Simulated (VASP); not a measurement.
# PdRu2W: a set of VASP runs

Several runs on PdRu2W, each with its own level, job or cell. The steps: relaxation of the start cell, reference run, relaxing cell and atoms (SCAN + D4 + U + SOC, through ASE), relaxing cell and atoms (r2SCAN + rVV10) with a changed input, total energy, forces and stress (r2SCAN, through ASE), total energy, forces and stress (r2SCAN + D4, through ASE) and total energy, forces and stress (vdW-DF, cell expanded, through ASE) with a changed input. The cell is invented: it takes the structure of a Materials Project entry for MoPdRu2 (space group 187 there), with some of its atoms replaced by other elements, volume scaled by an estimate. It may not be a known or stable phase.

Method: PBE; plane waves and PAW (W, Pd, Ru_pv), in the first sound run; inputs show where later runs differ, in VASP 6.6.1.

The structure was built from a prototype and need not be the compound's stable phase.

## 1. The structure

Before any relaxation, the start is as follows. It takes space group P-6m2 (No. 187, hexagonal). The conventional cell has a = 2.784 Å, b = 2.784 Å, c = 8.929 Å, α = 90.00°, β = 90.00°, γ = 120.00°. Nearest to W lie 6 Ru at 2.69 Å and 6 W at 2.78 Å. Nearest to Pd lie 6 Pd at 2.78 Å and 6 Ru at 2.81 Å. Nearest to Ru lie 3 W at 2.69 Å and 6 Ru at 2.78 Å and 3 Pd at 2.81 Å. It derives from MoPdRu2. It takes the structure of a Materials Project entry for MoPdRu2 (space group 187 there), with some of its atoms replaced by other elements, volume scaled by an estimate. Farther neighbours are not listed.

Structure file:

```xyz
4
Lattice="2.7842 0.0000 0.0000 -1.3921 2.4112 0.0000 0.0000 0.0000 8.9292" Properties=species:S:1:pos:R:3 pbc="T T T"
W     0.0000    0.0000    0.0000
Pd    0.0000    0.0000    4.4646
Ru    1.3921    0.8037    2.1622
Ru    1.3921    0.8037    6.7670
```

## 2. Relaxation of the start cell

Properties are meant for the cell that this level of theory prefers, so cell and atoms are relaxed first (ISIF = 3) until forces and stress are small; EDIFFG sets the threshold. PBE, the usual starting point, adds the gradient of the density.

Contents of INCAR:

```
SYSTEM = PdRu2W
PREC = Accurate
ENCUT = 400
EDIFF = 1E-06
NELM = 100
ISMEAR = -1
SIGMA = 0.05
LREAL = .FALSE.
ALGO = Normal
GGA = PE
NBANDS = 28
LORBIT = 11
LWAVE = .FALSE.
LCHARG = .FALSE.
KPAR = 2
IBRION = 2
NSW = 60
ISIF = 3
EDIFFG = -0.01
```

Contents of POSCAR:

```
PdRu2W
1.0
    2.7842020000      0.0000000000      0.0000000000
   -1.3921010000      2.4111900000      0.0000000000
    0.0000000000      0.0000000000      8.9291930000
W Pd Ru
1 1 2
Direct
    0.0000000000      0.0000000000      0.0000000000
    0.0000000000      0.0000000000      0.5000000000
    0.6666666700      0.3333333300      0.2421510000
    0.6666666700      0.3333333300      0.7578490000
```

Contents of KPOINTS:

```
Automatic mesh
0
Gamma
9 9 3
0 0 0
```

The projector-augmented-wave data sets are W, Pd and Ru_pv (PBE family, release 64).

Command:

```
$ mpirun -np 2 vasp_std
```

The log of the run:

```text
[banner, memory and clock lines left out]
running    2 mpi-ranks, on    1 nodes
 distrk:  each k-point on    1 cores,    2 groups
 distr:  one band on    1 cores,    1 groups

 POSCAR found type information on POSCAR W PdRu
 POSCAR found :  3 types and       4 ions
 LDA part: xc-table for (Slater+PW92), standard interpolation
 POSCAR, INCAR and KPOINTS ok, starting setup
 FFT: planning ... GRIDC
 FFT: planning ... GRID_SOFT
 FFT: planning ... GRID
 WAVECAR not read
 entering main loop
       N       E                     dE             d eps       ncg     rms          rms(c)
DAV:   1     0.326893293554E+03    0.32689E+03   -0.22416E+04  1536   0.132E+03
DAV:   2    -0.264365460018E+02   -0.35333E+03   -0.34156E+03  1460   0.400E+02
DAV:   3    -0.386224247701E+02   -0.12186E+02   -0.11591E+02  1644   0.740E+01
DAV:   4    -0.388506566561E+02   -0.22823E+00   -0.22733E+00  1548   0.939E+00
DAV:   5    -0.388566433176E+02   -0.59867E-02   -0.59756E-02  1692   0.145E+00    0.273E+01
DAV:   6    -0.397576912599E+02   -0.90105E+00   -0.31234E+01  1640   0.375E+01    0.181E+01
DAV:   7    -0.373911046883E+02    0.23666E+01   -0.20932E+01  1676   0.292E+01    0.877E+00
DAV:   8    -0.364986175353E+02    0.89249E+00   -0.52935E+00  1660   0.155E+01    0.493E+00
DAV:   9    -0.363650280625E+02    0.13359E+00   -0.11811E+00  1564   0.829E+00    0.201E+00
DAV:  10    -0.363498682115E+02    0.15160E-01   -0.21025E-01  1472   0.369E+00    0.105E+00
DAV:  11    -0.363407119206E+02    0.91563E-02   -0.46859E-02  1560   0.197E+00    0.258E-01
DAV:  12    -0.363404955224E+02    0.21640E-03   -0.19359E-03  1500   0.297E-01    0.116E-01
DAV:  13    -0.363404104931E+02    0.85029E-04   -0.45063E-04  1640   0.163E-01    0.258E-02
DAV:  14    -0.363404120605E+02   -0.15673E-05   -0.32711E-05  1508   0.373E-02    0.759E-03
DAV:  15    -0.363404120610E+02   -0.56662E-09   -0.22983E-06  1032   0.112E-02
   1 F= -.36340412E+02 E0= -.36319895E+02  d E =-.363404E+02
 curvature:   0.00 expect dE= 0.000E+00 dE for cont linesearch  0.000E+00
 trial: gam= 0.00000 g(F)=  0.130E-03 g(S)=  0.764E-01 ort = 0.000E+00 (trialstep = 0.100E+01)
 search vector abs. value=  0.766E-01
 bond charge predicted
       N       E                     dE             d eps       ncg     rms          rms(c)
DAV:   1    -0.385820272128E+02   -0.22416E+01   -0.38422E+01  1352   0.556E+01    0.135E+01
DAV:   2    -0.403742198323E+02   -0.17922E+01   -0.30597E+01  1656   0.406E+01    0.128E+01
DAV:   3    -0.363769738781E+02    0.39972E+01   -0.18545E+01  1652   0.208E+01    0.326E+00
DAV:   4    -0.363915222748E+02   -0.14548E-01   -0.23791E+00  1448   0.104E+01    0.370E+00
DAV:   5    -0.362744043762E+02    0.11712E+00   -0.42193E-01  1572   0.571E+00    0.190E+00
DAV:   6    -0.362741616733E+02    0.24270E-03   -0.55228E-02  1460   0.164E+00    0.683E-01
DAV:   7    -0.362761682606E+02   -0.20066E-02   -0.79656E-03  1532   0.553E-01    0.391E-01
DAV:   8    -0.362756265505E+02    0.54171E-03   -0.15230E-03  1460   0.276E-01    0.205E-01
DAV:   9    -0.362755371374E+02    0.89413E-04   -0.79261E-04  1580   0.223E-01    0.163E-02
DAV:  10    -0.362755424027E+02   -0.52653E-05   -0.37122E-05  1572   0.460E-02    0.100E-02
DAV:  11    -0.362755417648E+02    0.63793E-06   -0.18906E-06   960   0.979E-03
   2 F= -.36275542E+02 E0= -.36257424E+02  d E =0.648703E-01
[...]
3 F= -.36351256E+02 E0= -.36331416E+02  d E =-.108444E-01
[...]
4 F= -.36351258E+02 E0= -.36331429E+02  d E =-.108461E-01
[...]
5 F= -.36351692E+02 E0= -.36332249E+02  d E =-.433449E-03
[...]
6 F= -.36351689E+02 E0= -.36332282E+02  d E =-.431118E-03
[...]
7 F= -.36351692E+02 E0= -.36332267E+02  d E =-.433476E-03
[...]
8 F= -.36351692E+02 E0= -.36332265E+02  d E =-.434112E-03
 curvature:  -0.17 expect dE=-0.230E-04 dE for cont linesearch -0.450E-06
 ZBRENT: accuracy reached
 trial: gam= 0.18153 g(F)=  0.524E-04 g(S)=  0.836E-04 ort =-0.521E-04 (trialstep = 0.861E+00)
 search vector abs. value=  0.151E-03
 bond charge predicted
       N       E                     dE             d eps       ncg     rms          rms(c)
DAV:   1    -0.363516264722E+02    0.65958E-04   -0.37849E-02  1440   0.256E+00    0.714E-02
DAV:   2    -0.363517853317E+02   -0.15886E-03   -0.25101E-03  1344   0.429E-01    0.390E-02
DAV:   3    -0.363517755213E+02    0.98104E-05   -0.15820E-04  1692   0.982E-02    0.421E-02
DAV:   4    -0.363517552687E+02    0.20253E-04   -0.64386E-05  1660   0.603E-02    0.163E-02
DAV:   5    -0.363517572746E+02   -0.20059E-05   -0.27151E-05  1556   0.360E-02    0.173E-02
DAV:   6    -0.363517540172E+02    0.32574E-05   -0.19366E-05  1412   0.325E-02    0.731E-03
DAV:   7    -0.363517542713E+02   -0.25412E-06   -0.72384E-07   704   0.616E-03
   9 F= -.36351754E+02 E0= -.36332295E+02  d E =-.619750E-04
 trial-energy change:   -0.000062  1 .order   -0.000069   -0.000109   -0.000029
 step:   1.1680(harm=  1.1680)  dis= 0.00203  next Energy=   -36.351766 (dE=-0.739E-04)
 reached required accuracy - stopping structural energy minimisation
```

It took 31 s on 2 MPI ranks of AMD EPYC 9R45, shared host; peak memory 0.29 GiB; 59 s of CPU time.

The logs omit lines about the potential files and the build; timing stands in the text.

Parts of OUTCAR (step 2):

```text
ion  position               nearest neighbor table
   1  0.000  0.000  0.000-   3 2.69   4 2.69   3 2.69   4 2.69   3 2.69   4 2.69
   2  0.000  0.000  0.500-   3 2.81   4 2.81   3 2.81   4 2.81   3 2.81   4 2.81
   3  0.667  0.333  0.242-   1 2.69   1 2.69   1 2.69   2 2.81   2 2.81   2 2.81
   4  0.667  0.333  0.758-   1 2.69   1 2.69   1 2.69   2 2.81   2 2.81   2 2.81

  LATTYP: Found a hexagonal cell.
 ALAT       =     2.7842020000
 C/A-ratio  =     3.2070923733

 Subroutine GETGRP returns: Found 12 space group operations
 (whereof 12 operations were pure point group operations)

The static configuration has the point symmetry D_3h.

 Found     24 irreducible k-points:

   k-points           NKPTS =     24   k-points in BZ     NKDIM =     24   number of bands    NBANDS=     28

   dimension x,y,z NGX =    18 NGY =   18 NGZ =   60
   dimension x,y,z NGXF=    36 NGYF=   36 NGZF=  120

   ENCUT  =  400.0 eV  29.40 Ry    5.42 a.u.   4.54  4.54 14.56*2*pi/ulx,y,z

   NELECT =      44.0000    total number of electrons

 k-points in reciprocal lattice and weights: Automatic mesh
   0.00000000  0.00000000  0.00000000       0.004
   0.11111111 -0.00000000  0.00000000       0.025
   0.22222222 -0.00000000  0.00000000       0.025
   0.33333333 -0.00000000  0.00000000       0.025
   0.44444444 -0.00000000  0.00000000       0.025
   0.11111111  0.11111111  0.00000000       0.025
   0.22222222  0.11111111  0.00000000       0.049
   0.33333333  0.11111111  0.00000000       0.049
   0.44444444  0.11111111  0.00000000       0.025
[...]
0.33333333  0.22222222  0.33333333       0.099
   0.33333333  0.33333333  0.33333333       0.016

 average (electrostatic) potential at core
       1 -34.9675       2 -70.5508       3 -69.3931       4 -69.3931

 E-fermi :  10.1259

 k-point     1 :       0.0000    0.0000    0.0000
  band No.  band energies     occupation
    ...
     19       8.7468      2.00000
     20       8.7468      2.00000
     21       9.0503      2.00000
     22       9.2334      2.00000
     23       9.2334      2.00000
     24      10.3385      0.02809
     25      10.3385      0.02809
     26      11.3359      0.00000
     27      11.4465      0.00000
     28      11.4465      0.00000

 k-point     2 :       0.1111   -0.0000    0.0000
  band No.  band energies     occupation
    ...
     20       8.7394      2.00000
     21       8.9336      2.00000
     22       9.3304      2.00000
     23       9.4524      2.00000
     24       9.4706      2.00000
     25      10.2861      0.07802
     26      11.5784      0.00000
     27      11.5919      0.00000
     28      11.7023      0.00000

 k-point     3 :       0.2222   -0.0000    0.0000
  band No.  band energies     occupation
    ...
     20       8.9276      2.00000
     21       9.0759      2.00000
     22       9.5273      1.99999
     23       9.6607      1.99982
     24       9.8235      1.99529
     25      10.3010      0.05852
     26      12.1787      0.00000
     27      12.1824      0.00000
     28      12.3913      0.00000

  Total        0.0137195      0.0137195     -0.0170779      0.0000000      0.0000000      0.0000000
  in kB        0.3723965      0.3723966     -0.4635548      0.0000000      0.0000000      0.0000000
  external PRESSURE =       0.0937461 kB  Pullay stress =       0.0000000 kB

  energy-cutoff  :      400.00
  volume of cell :       59.03
      direct lattice vectors                 reciprocal lattice vectors
     2.767079742 -0.000000000 -0.000000000     0.361391826  0.208649639  0.000000000
    -1.383539871  2.396361683  0.000000000     0.000000000  0.417299278 -0.000000000
    -0.000000000  0.000000000  8.901635483     0.000000000  0.000000000  0.112338907

 POSITION                                       TOTAL-FORCE (eV/Angst)
 -----------------------------------------------------------------------------------
      2.76708     -0.00000     -0.00000        -0.000000      0.000000     -0.000000
      2.76708     -0.00000      4.45082        -0.000000      0.000000      0.000000
      1.38354      0.79879      2.15954        -0.000000     -0.000000      0.005827
      1.38354      0.79879      6.74210         0.000000     -0.000000     -0.005827
 -----------------------------------------------------------------------------------
    total drift:                               -0.000026      0.000018      0.000000

  FREE ENERGIE OF THE ION-ELECTRON SYSTEM (eV)
  ---------------------------------------------------
  free  energy   TOTEN  =       -36.3517542713 eV

  energy  without entropy=      -36.3128353772  energy(sigma->0) =      -36.33229482

 reached required accuracy - stopping structural energy minimisation

 total charge
# of ion       s       p       d       tot
------------------------------------------
    1        0.715   0.712   4.243   5.670
    2        0.515   0.505   8.453   9.472
    3        0.384   6.250   5.977  12.611
    4        0.384   6.250   5.977  12.611
--------------------------------------------------
tot          1.998  13.717  24.650  40.364

[... 3 further parts left out ...]
```

The k-mesh is coarse for a metal. The data set W keeps the semicore shell frozen, which is cheaper and a little less accurate. The run keeps the 12 symmetry operations of its start, so it cannot find a distortion of lower symmetry.

Step by step:

| step | energy less that of the first step (eV) | largest force (eV/Å) | pressure (GPa) | volume (Å³) |
| --- | --- | --- | --- | --- |
| 1 | 0.0000 | 0.0367 | -3.87 | 59.94 |
| 2 | 0.0649 | 0.3667 | 11.35 | 56.86 |
| 3 | -0.0108 | 0.0687 | -0.04 | 59.08 |
| 4 | -0.0108 | 0.0712 | 0.05 | 59.06 |
| 5 | -0.0113 | 0.0247 | 0.00 | 59.04 |
| 6 | -0.0113 | 0.0202 | 0.03 | 59.03 |
| 7 | -0.0113 | 0.0221 | 0.02 | 59.03 |
| 8 | -0.0113 | 0.0233 | -0.01 | 59.04 |
| 9 | -0.0113 | 0.0058 | 0.01 | 59.03 |

| conventional cell, symmetrised | before | after | change |
| --- | --- | --- | --- |
| a (Å) | 2.784 | 2.767 | -0.6 % |
| b (Å) | 2.784 | 2.767 | -0.6 % |
| c (Å) | 8.929 | 8.902 | -0.3 % |
| volume (Å³/atom) | 14.99 | 14.76 | -1.5 % |

The relaxed structure:

```xyz
4
Lattice="2.7671 0.0000 0.0000 -1.3835 2.3964 0.0000 0.0000 0.0000 8.9016" Properties=species:S:1:pos:R:3 pbc="T T T"
W     0.0000    0.0000    0.0000
Pd    0.0000    0.0000    4.4508
Ru    1.3835    0.7988    2.1595
Ru    1.3835    0.7988    6.7421
```

Numbers from this step:

| Quantity | Value |
| --- | --- |
| electrons | 44 |
| bands | 28 |
| irreducible k-points | 24 |
| symmetry operations | 12 |
| free energy (TOTEN) | -36.35 eV |
| energy at zero smearing | -36.33 eV |
| Fermi energy | 10.13 eV |
| pressure | 0.009375 GPa |
| metallic, judged on the points sampled | yes |
| SCF cycles over all ionic steps | 69 |

It ends with a largest force of 0.006 eV/Å and a pressure of 0.01 GPa.

[end of part 1 of 5]

[Lines on the potential files, build, host, timing and source positions are cut from VASP's logs without a mark.]

[Logs are printed without paths, hosts, clocks, repeated set-up lines and the standing remarks that a program may print on its own settings, such as how far it seeks lower states.]

[Hosts, paths, dates, database ids (printed as entryN), source tags and the programs' standing remarks are cut or masked in the printed files.]

[In band tables of VASP the shares of atoms and orbitals are scaled to a sum of 1 inside the atoms' spheres.]
